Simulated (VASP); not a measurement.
# SiC (P6_3mc) in VASP: further runs, part 2 of 2

VASP 6.6.1. The steps go on from the part before.

**3. Dielectric tensor, r2SCAN**

The input, INCAR:

```
SYSTEM = SiC
ALGO     = Normal         ! electronic algorithm
EDIFF    = 1E-8           ! SCF threshold, eV
ENCUT    = 520            ! plane-wave cutoff, eV
ISIF     = 2              ! what is computed and relaxed
ISMEAR   = 0              ! smearing method
LASPH    = .TRUE.         ! aspherical terms in the spheres
LCALCEPS = .TRUE.       
LCHARG   = .FALSE.        ! write CHGCAR
LMIXTAU  = .TRUE.       
LREAL    = .FALSE.        ! projectors in reciprocal space
LWAVE    = .FALSE.        ! write WAVECAR
METAGGA  = R2SCAN         ! meta-GGA
NELM     = 80             ! most SCF steps
PREC     = Accurate       ! precision mode
SIGMA    = 0.01           ! smearing width, eV
```

The input, KPOINTS:

```
k-points
0
G
  9 9 4
  0 0 0
```

The input, POSCAR:

```
SiC
1.0
    3.0753562471      0.0000000000      0.0000000000
   -1.5376781236      2.6633366356      0.0000000000
    0.0000000000      0.0000000000      5.0481080958
Si C
2 2
Direct
    0.3333333333      0.6666666667     -0.0004084052
    0.6666666667      0.3333333333      0.4995915948
    0.3333333333      0.6666666667      0.3754084052
    0.6666666667      0.3333333333      0.8754084052
```

Potentials or basis: VASP PAW PBE potentials, release 64 (Si, C).

On the command line:

```console
$ cat potpaw_PBE.64/Si/POTCAR potpaw_PBE.64/C/POTCAR > POTCAR
$ mpirun -np 1 vasp_std > vasp.out
```

OUTCAR:

```text
SYSTEM = SiC
   EDIFF = 1E-8
   ENCUT = 520
   ISIF = 2
   ISMEAR = 0
   LASPH = .TRUE.
   LREAL = .FALSE.
   METAGGA = R2SCAN
   NELM = 80
   PREC = Accurate

 ion  position               nearest neighbor table
   1  0.333  0.667  1.000-   4 1.88   4 1.88   4 1.88   3 1.90   2 3.09   2 3.09   2 3.09   2 3.09
                             2 3.09   2 3.09
   2  0.667  0.333  0.500-   3 1.88   3 1.88   3 1.88   4 1.90   1 3.09   1 3.09   1 3.09   1 3.09
                             1 3.09   1 3.09
   3  0.333  0.667  0.375-   2 1.88   2 1.88   2 1.88   1 1.90
   4  0.667  0.333  0.875-   1 1.88   1 1.88   1 1.88   2 1.90

[... 612 lines left out ...]
  -------------------------------------------------------------------------------------
  Total       -0.0484226     -0.0484226     -0.0456641      0.0000000     -0.0000000      0.0000000
  in kB       -1.8763256     -1.8763256     -1.7694379      0.0000000     -0.0000000      0.0000000
  external PRESSURE =      -1.8406964 kB  Pullay stress =       0.0000000 kB

 VOLUME and BASIS-vectors are now :
 -----------------------------------------------------------------------------
  energy-cutoff  :      520.00
  volume of cell :       41.35
      direct lattice vectors                 reciprocal lattice vectors
     3.075356247  0.000000000  0.000000000     0.325165581  0.187734436  0.000000000
    -1.537678124  2.663336636  0.000000000     0.000000000  0.375468871  0.000000000
     0.000000000  0.000000000  5.048108096     0.000000000  0.000000000  0.198094015

 POSITION                                       TOTAL-FORCE (eV/Angst)
 -----------------------------------------------------------------------------------
     -0.00000      1.77556      5.04605         0.000000      0.000000     -0.000145
      1.53768      0.88778      2.52199        -0.000000     -0.000000     -0.000145
     -0.00000      1.77556      1.89510        -0.000000     -0.000000      0.000145
      1.53768      0.88778      4.41916        -0.000000     -0.000000      0.000145
 -----------------------------------------------------------------------------------
    total drift:                               -0.000000     -0.000000      0.000399

  FREE ENERGIE OF THE ION-ELECTRON SYSTEM (eV)
  ---------------------------------------------------
  free  energy   TOTEN  =       -38.6369215025 eV

  energy  without entropy=      -38.6369215025  energy(sigma->0) =      -38.63692150
```

OSZICAR:

```text
N       E                     dE             d eps       ncg     rms          rms(c)
DAV:   1     0.258364470316E+02    0.25836E+02   -0.77664E+03   864   0.124E+03
DAV:   2    -0.415626157195E+02   -0.67399E+02   -0.60981E+02  1232   0.192E+02
[... 13 lines left out ...]
DMP:  10    -0.386369213491E+02   -0.64123E-07   -0.84194E-07   900   0.171E-06   0.761E-07
DMP:  11    -0.386369214152E+02   -0.66083E-07   -0.58806E-07   900   0.937E-07   0.103E-06
DMP:  12    -0.386369214609E+02   -0.45683E-07   -0.34800E-07   900   0.483E-07   0.744E-07
DMP:  13    -0.386369214867E+02   -0.25793E-07   -0.17750E-07   900   0.223E-07   0.424E-07
DMP:  14    -0.386369214985E+02   -0.11789E-07   -0.73601E-08   900   0.880E-08   0.185E-07
DMP:  15    -0.386369215025E+02   -0.39846E-08   -0.24064E-08   900   0.336E-08   0.512E-08
   1 F= -.38636922E+02 E0= -.38636922E+02  d E =-.187188E-16
```

stdout:

```text
POSCAR found type information on POSCAR SiC
 POSCAR found :  2 types and       4 ions
 scaLAPACK will be used
 -----------------------------------------------------------------------------
|                                                                             |
|                                                                             |
[... 115 lines left out ...]
 p_tot=(  0.117E-09 -0.278E-09  0.150E+02 )
dp_tot=(  0.306E-08 -0.490E-08  0.136E-01 )  diag[e(oo)]=(    ---      ---    6.94024 )
 p_tot=(  0.784E-10 -0.425E-09  0.150E+02 )
dp_tot=(  0.302E-08 -0.505E-08  0.136E-01 )  diag[e(oo)]=(    ---      ---    6.95393 )
 p_tot=(  0.177E-10 -0.465E-09  0.150E+02 )
dp_tot=(  0.296E-08 -0.509E-08  0.136E-01 )  diag[e(oo)]=(    ---
```

Wall time 14 min (1 thread of Intel Xeon 6975P-C (Granite Rapids), shared host); peak memory 0.43 GiB.

What came out:

| Property | Result |
| --- | --- |
| Band gap on the k mesh | 2.66 eV (least direct gap 4.52 eV) |
| Electronic dielectric tensor (diagonal) | 6.45, 6.45, 6.77 |
| Born charges (mean of the diagonal) | Si +2.72; C -2.72 e |

Levels at points of the mesh, in eV from the valence-band top:
| k point | band 4 | band 5 | band 6 | band 7 | band 8 | band 9 | band 10 | band 11 | band 12 |
| --- | --- | --- | --- | --- | --- | --- | --- | --- | --- |
| (0.00, 0.00, 0.00) | -1.39 | -1.39 | -0.11 | 0.00 | 0.00 | 5.38 | 6.78 | 7.19 | 7.19 |
| (0.00, 0.00, 0.50) | -4.62 | -0.75 | -0.75 | -0.75 | -0.75 | 6.50 | 6.50 | 7.89 | 7.89 |

Electronic dielectric tensor:
```
6.45 0.00 0.00
0.00 6.45 0.00
0.00 0.00 6.77
```

Born effective charge tensors (e):
atom 1, Si
```
2.66 0.00 0.00
0.00 2.66 0.00
0.00 0.00 2.85
```
atom 2, Si
```
2.66 0.00 0.00
0.00 2.66 0.00
0.00 0.00 2.85
```
atom 3, C
```
-2.66  0.00  0.00
 0.00 -2.66  0.00
 0.00  0.00 -2.85
```
atom 4, C
```
-2.66  0.00  0.00
 0.00 -2.66  0.00
 0.00  0.00 -2.85
```

Dipole moments of the cell (e·Å, modulo the quantum; the electronic one includes what the last applied field induces): ionic 0.000, 0.000, 15.144; electronic 0.000, 0.000, -0.104

Caveat: the PAW data sets were made with another functional, which shifts forces and pressure a little; an odd mesh through Γ misses points on the zone boundary, where band edges can lie.

Checking the settings:

There is a warning in the output of one of the VASP runs behind these results (SiC, r2SCAN, 9×9×4 mesh):

```
One or more components of EFIELD_PEAD are too large for comfort. In
all probability, you are too near to the onset of Zener tunneling.
Possible SOLUTIONS:
) Choose a smaller electric field.
) Use a less dense grid of k-points.
```

The finite field is too strong for this gap and k mesh. Near the onset of Zener tunnelling the polarised state is no longer stable, and the response needn't be linear. A weaker field also needs a tight EDIFF, as the signal shrinks with it.

The run was repeated with this line in the INCAR, all else as before:

```
EFIELD_PEAD = 0.002 0.002 0.002
```

The warning no longer appears.

|  | first run | second run |
| --- | --- | --- |
| electronic dielectric constant, mean of the diagonal | 6.56 | 6.72 |
| largest Born charge in size, mean of the diagonal (e) | 2.72 | 2.79 |

With the change the largest Born charge rises by 0.07 e and the dielectric constant rises by 0.16 (2.4 %). The weaker field's signal is nearer the noise of the electronic convergence, so the difference is a guide to the uncertainty rather than a correction.

Both runs used VASP 6.6.1, the later one in a build with local bug fixes that don't change this comparison. The second took 8.6 min on one core of an Intel Xeon 6975P-C, on a shared host.
